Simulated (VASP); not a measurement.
# Fe (P1) in VASP: a series of runs, part 2 of 2

VASP 6.6.1.

## Step 3: Single point, PBE

File INCAR:

```
ALGO = Normal ; EDIFF = 1E-6
ENCUT = 520 ; GGA = PE
ISIF = 2 ; ISMEAR = -1
LASPH = T ; LCHARG = F
LREAL = Auto ; LWAVE = F
NBANDS = 78 ; NELM = 60
PREC = Accurate ; SIGMA = 0.3
```

File KPOINTS:

```
k-points
0
Gamma
  2 2 2
```

File POSCAR:

```
Fe
1.0
    5.9252880000      0.0000000000      0.0000000000
    0.0000000000      5.9252880000      0.0000000000
    0.0000000000      0.0000000000      5.9252880000
Fe
16
Direct
    0.0051474291      0.0316609083     -0.0138558666
    0.5698794725     -0.0288762335     -0.0603852505
    0.0727559572      0.4644331212      0.0645369474
    0.1014127921      0.0300576107      0.5142366076
    0.3347854146      0.1941509003      0.2380643776
    0.5676011023      0.4788965532     -0.0866624542
    0.6011353372      0.0598114387      0.5398387386
    0.7218889613      0.2044626354      0.1863706878
    0.0578874816      0.4732090660      0.4597582430
    0.2739951206      0.7410103948      0.3105334289
    0.3331146098      0.2577933765      0.7665281418
    0.6405764581      0.5670441673      0.4536825889
    0.8079269733      0.7765192173      0.2016104534
    0.8522792479      0.2622151025      0.7508833326
    0.2902474951      0.6520358167      0.7096532692
    0.8791977706      0.7290784853      0.7133492921
```

Potentials or basis: VASP PAW PBE potentials, release 64 (Fe).

On the command line:

```
cat potpaw_PBE.64/Fe/POTCAR > POTCAR
mpirun -np 1 vasp_std > vasp.out
```

OUTCAR:

```text
EDIFF = 1E-6
   ENCUT = 520
   GGA = PE
   ISIF = 2
   ISMEAR = -1
   LASPH = T
   LREAL = Auto
   NELM = 60
   PREC = Accurate

 ion  position               nearest neighbor table
   1  0.005  0.032  0.986-  14 2.15   8 2.30  13 2.30  16 2.53   2 2.62   3 2.64   5 2.64  11 2.70
                             4 2.85  10 3.03
   2  0.570  0.971  0.940-   8 2.20  13 2.39  11 2.43   7 2.43   5 2.61   1 2.62  14 2.65  16 2.69
                            15 2.86   6 2.92   6 3.01  10 3.12
   3  0.073  0.464  0.065-   9 2.34   5 2.46  10 2.50  13 2.56  14 2.57   1 2.64  11 2.65   8 2.69
                            15 2.71  16 2.85   6 3.07
   4  0.101  0.030  0.514-  10 2.33   5 2.35  11 2.44  14 2.46  16 2.51   9 2.66  15 2.76   1 2.85
                            13 2.95   7 2.97   7 2.97
   5  0.335  0.194  0.238-   8 2.31   4 2.35   3 2.46   7 2.51   2 2.61   1 2.64   9 2.67  10 2.74
                            11 2.82   6 2.91
   6  0.568  0.479  0.913-  11 2.10  15 2.28  14 2.33   8 2.47  16 2.65  12 2.81  13 2.84   5 2.91
                             2 2.92   2 3.01   3 3.07
   7  0.601  0.060  0.540-  14 2.28   8 2.37  11 2.39   2 2.43   5 2.51  16 2.76  13 2.89   4 2.97
                            12 2.97   4 2.97  10 3.03  12 3.06
   8  0.722  0.204  0.186-   2 2.20   1 2.30   5 2.31   7 2.37   6 2.47  13 2.59   3 2.69  12 2.71
                            14 2.72   9 3.02
   9  0.058  0.473  0.460-  10 2.22  15 2.28   3 2.34  16 2.38  14 2.45  12 2.53   4 2.66   5 2.67
                            11 2.76  13 2.79   8 3.02
  10  0.274  0.741  0.311-   9 2.22   4 2.33  15 2.42   3 2.50  12 2.55   5 2.74  13 2.84   7 3.03
                             1 3.03   2 3.12
  11  0.333  0.258  0.767-   6 2.10  15 2.37   7 2.39   2 2.43   4 2.44   3 2.65   1 2.70   9 2.76
                             5 2.82  14 2.85  14 3.08
  12  0.641  0.567  0.454-  13 2.18  16 2.30   9 2.53  10 2.55  15 2.62   8 2.71   6 2.81  14 2.82
                             7 2.97   7 3.06
  13  0.808  0.777  0.202-  12 2.18   1 2.30   2 2.39   3 2.56   8 2.59   9 2.79   6 2.84  10 2.84
                             7 2.89  16 2.94   4 2.95  16 3.07
  14  0.852  0.262  0.751-   1 2.15   7 2.28   6 2.33   9 2.45   4 2.46   3 2.57   2 2.65   8 2.72
                            16 2.78  12 2.82  11 2.85  11 3.08
  15  0.290  0.652  0.710-   6 2.28   9 2.28  11 2.37  10 2.42  16 2.48  12 2.62   3 2.71   4 2.76
                             2 2.86
  16  0.879  0.729  0.713-  12 2.30   9 2.38  15 2.48   4 2.51   1 2.53   6 2.65   2 2.69   7 2.76
                            14 2.78   3 2.85  13 2.94  13 3.07

  LATTYP: Found a simple cubic cell.
 ALAT       =     5.9252880000

  Lattice vectors:

 A1 = (   5.9252880000,   0.0000000000,   0.0000000000)
 A2 = (   0.0000000000,   5.9252880000,   0.0000000000)
 A3 = (   0.0000000000,   0.0000000000,   5.9252880000)

Analysis of symmetry for initial positions (statically):
=====================================================================
 Subroutine PRICEL returns:
 Original cell was already a primitive cell.

 Routine SETGRP: Setting up the symmetry group for a
 simple cubic supercell.

 Subroutine GETGRP returns: Found  1 space group operations
 (whereof  1 operations were pure point group operations)
 out of a pool of 48 trial point group operations.

The static configuration has the point symmetry C_1 .

Analysis of symmetry for dynamics (positions and initial velocities):
=====================================================================
 Subroutine PRICEL returns:
 Original cell was already a primitive cell.

 Routine SETGRP: Setting up the symmetry group for a
 simple cubic supercell.

 Subroutine GETGRP returns: Found  1 space group operations
 (whereof  1 operations were pure point group operations)
 out of a pool of 48 trial point group operations.
[... 98 lines left out ...]
   dimension x,y,z NGXF=    96 NGYF=   96 NGZF=   96
   ions per type =              16
   NGX,Y,Z   is equivalent  to a cutoff of  13.47, 13.47, 13.47 a.u.
   NGXF,Y,Z  is equivalent  to a cutoff of  26.93, 26.93, 26.93 a.u.
 SYSTEM =  unknown system
   PREC   = accura    normal or accurate (medium, high low for compatibility)
   ISTART =      0    job   : 0-new  1-cont  2-samecut
   ICHARG =      2    charge: 1-file 2-atom 10-const
   ISPIN  =      1    spin polarized calculation?
   LNONCOLLINEAR =      F non collinear calculations
   LSORBIT =      F    spin-orbit coupling
   LASPH  =      T    aspherical Exc in radial PAW
   ENCUT  =  520.0 eV  38.22 Ry    6.18 a.u.  11.02 11.02 11.02*2*pi/ulx,y,z
   NELM   =     60;   NELMIN=  2; NELMDL= -5     # of ELM steps
   EDIFF  = 0.1E-05   stopping-criterion for ELM
   LREAL  =      T    real-space projection
   EDIFFG = 0.1E-04   stopping-criterion for IOM
   NSW    =      0    number of steps for IOM
   IBRION =     -1    ionic relax: 0-MD 1-quasi-New 2-CG
   NFREE  =      0    steps in history (QN), initial steepest desc. (CG)
   ISIF   =      2    stress and relaxation
   ISYM   =      2    0-nonsym 1-usesym 2-fastsym
   POTIM  = 0.5000    time-step for ionic-motion
   TEBEG  =    0.0;   TEEND  =   0.0 temperature during run
   PSTRESS=    0.0 pullay stress
   NELECT =     128.0000    total number of electrons
   NUPDOWN=      -1.0000    fix difference up-down
   EMIN   =  10.00;   EMAX   =-10.00  energy-range for DOS
   EFERMI =   0.00;   METHOD = LEGACY
   ISMEAR =    -1;   SIGMA  =   0.30  broadening in eV -4-tet -1-fermi 0-gaus
   EFERMI_NEDOS =   21; number of points for ismear=-14 and -15
   IALGO  =     38    algorithm
   IMIX   =      4    mixing-type and parameters
     AMIX     =   0.40;   BMIX     =  1.00
     AMIX_MAG =   1.60;   BMIX_MAG =  1.00
  volume/ion in A,a.u.               =      13.00        87.74
  Fermi-wavevector in a.u.,A,eV,Ry     =   1.392415  2.631283 26.379241  1.938820
  Thomas-Fermi vector in A             =   2.516160
   LORBIT       =      0    0 simple, 1 ext, 2 COOP (PROOUT), +10 PAW based schemes
   GGA     = PE    functional components
   LHFCALC =     F    Hartree Fock is set to
   AEXX    =    0.0000 exact exchange contribution
   IVDW    =     0    specifies the selected vdW correction
   LEPSILON=     F    determine dielectric tensor
   LRPA    =     F    only Hartree local field effects (RPA)
 non-spin polarized calculation
  energy-cutoff  :      520.00
  volume of cell :      208.03
 maximum number of plane-waves:      5622
 NGX is ok and might be reduce to    48
   NGX = 23   NGY = 23   NGZ = 23

 number of electron     127.9999995 magnetization

 Free energy of the ion-electron system (eV)
  ---------------------------------------------------
  ext. energy  EPLUGINS =         0.00000000
  ---------------------------------------------------
  free energy    TOTEN  =      -124.15314125 eV

  energy without entropy =     -114.19523254  energy(sigma->0) =     -119.17418690

 E-fermi :   4.6761     XC(G=0): -12.3171

 val. band max:        4.6745269870   @ k =   0.5000   0.5000   0.5000
 cond. band min:       4.6846872682   @ k =   0.0000   0.0000   0.5000
 fundamental gap:      0.0101602812
 Fermi energy:         4.6761092245

 k-point     1 :       0.0000    0.0000    0.0000
  band No.  band energies     occupation
      1      -3.0471      2.00000
      2       0.1998      2.00000
      3       0.4377      2.00000
      4       0.5386      2.00000
      5       0.5974      2.00000
      6       0.6382      2.00000
[... 621 lines left out ...]
     75       5.1252      0.36577
     76       5.1999      0.29710
 [bands above 76 left out]

------------------------ aborting loop because EDIFF is reached ----------------------------------------

  FORCE on cell =-STRESS in cart. coord.  units (eV):
  Direction    XX          YY          ZZ          XY          YZ          ZX
  --------------------------------------------------------------------------------------
  -------------------------------------------------------------------------------------
  Total      -24.2237822    -25.0334576    -22.5955294      1.7512144      1.0619459      1.2505599
  in kB     -186.5624097   -192.7982235   -174.0222223     13.4871910      8.1787058      9.6313394
  external PRESSURE =    -184.4609518 kB  Pullay stress =       0.0000000 kB

 VOLUME and BASIS-vectors are now :
 -----------------------------------------------------------------------------
  energy-cutoff  :      520.00
  volume of cell :      208.03
      direct lattice vectors                 reciprocal lattice vectors
     5.925288000  0.000000000  0.000000000     0.168768168  0.000000000  0.000000000
     0.000000000  5.925288000  0.000000000     0.000000000  0.168768168  0.000000000
     0.000000000  0.000000000  5.925288000     0.000000000  0.000000000  0.168768168

 POSITION                                       TOTAL-FORCE (eV/Angst)
 -----------------------------------------------------------------------------------
      0.03050      0.18760      5.84319         1.865660     -0.458107      0.013697
      3.37670      5.75419      5.56749        -0.310021     -0.822173     -0.471271
      0.43110      2.75190      0.38240        -0.273221      0.168804     -0.525442
      0.60090      0.17810      3.04700        -0.355085     -0.246052     -0.109467
      1.98370      1.15040      1.41060        -0.289195      0.258657     -0.541806
      3.36320      2.83760      5.41179         1.228244      1.402052      1.341108
[... 8 lines left out ...]
      1.71980      3.86350      4.20490        -0.028286      1.427750      0.114674
      5.20950      4.32000      4.22680        -0.227465      0.011444      0.703768
 -----------------------------------------------------------------------------------
    total drift:                                0.000723      0.001905      0.001959

  FREE ENERGIE OF THE ION-ELECTRON SYSTEM (eV)
  ---------------------------------------------------
  free  energy   TOTEN  =      -124.1531412539 eV

  energy  without entropy=     -114.1952325405  energy(sigma->0) =     -119.17418690
```

Run time: 7.6 min. Hardware: 1 thread of Intel Xeon 6975P-C (Granite Rapids), shared host; peak memory 0.36 GiB.

Results:

| Item | Value |
| --- | --- |
| Free energy | -124.1531 eV |
| Pressure | -18.4 GPa |
| Largest force | 2.296 eV/Å |
| Band gap on the k mesh | zero (band 64 reaches 4.70 eV, above the bottom of band 65 at 4.67 eV) |

Forces in eV/Å, atoms in the order of the input:
```
Fe   1.866 -0.458  0.014
Fe  -0.310 -0.822 -0.471
Fe  -0.273  0.169 -0.525
Fe  -0.355 -0.246 -0.109
Fe  -0.289  0.259 -0.542
Fe   1.228  1.402  1.341
Fe  -0.107 -0.917 -0.341
Fe   0.983  1.011  1.281
Fe  -0.593 -1.280 -0.245
Fe   0.838  0.599 -0.857
Fe  -1.673 -0.865 -0.428
Fe  -0.997 -0.929  0.325
Fe   0.203 -0.388  0.302
Fe  -0.266  1.026 -0.562
Fe  -0.028  1.428  0.115
Fe  -0.227  0.011  0.704
```

Stress tensor (GPa, compression positive):
```
-18.66   1.35   0.96
  1.35 -19.28   0.82
  0.96   0.82 -17.40
```

Caveat: the k points lie up to 0.53 Å⁻¹ apart; the run has no spin polarisation; forces of over 1 eV/Å act on the atoms, so gaps and moduli don't describe the material at rest. Spin polarisation is off, so any magnetic state and its effect on volume and gap are missing.

The «fundamental gap» in VASP's log is the distance between the sampled levels on either side of the Fermi energy, which even a metal has on a finite mesh.

Refining the calculation:

There is a warning in the output of the VASP run above:

```
Your highest band is occupied at some k-points! Unless you are
performing a calculation for an insulator or semiconductor, without
unoccupied bands, you have included TOO FEW BANDS!! Please increase
the parameter NBANDS in file INCAR to ensure that the highest band
is unoccupied at all k-points. It is always recommended to include
a few unoccupied bands to accelerate the convergence of
molecular-dynamics runs (even for insulators or semiconductors),
since the presence of unoccupied bands improves wavefunction
prediction and helps to suppress 'band-crossings'.
```

With 78 bands the highest one wasn't always empty. A run without an empty band can't tell whether further states should be occupied, and if they should, its results are off.

The run was repeated with this line in the INCAR, and nothing else changed:

```
NBANDS = 110
```

The warning no longer appears.

|  | first run | second run |
| --- | --- | --- |
| energy per atom, σ → 0 (eV) | -7.4484 | -7.4329 |
| pressure (GPa) | -18.45 | -17.53 |
| largest force on an atom, counting any that are held fixed (eV/Å) | 2.296 | 2.325 |

With the change the energy per atom rises by 0.0155 eV and the pressure rises by 0.92 GPa. As far as this setting goes, the second run's values are the better ones. The other settings and the input cell are as before, and weren't tested.

Both runs used VASP 6.6.1, the later one in a build with local bug fixes that don't change this comparison. The second took 6.0 min on one core of an Intel Xeon 6975P-C, on a shared host.
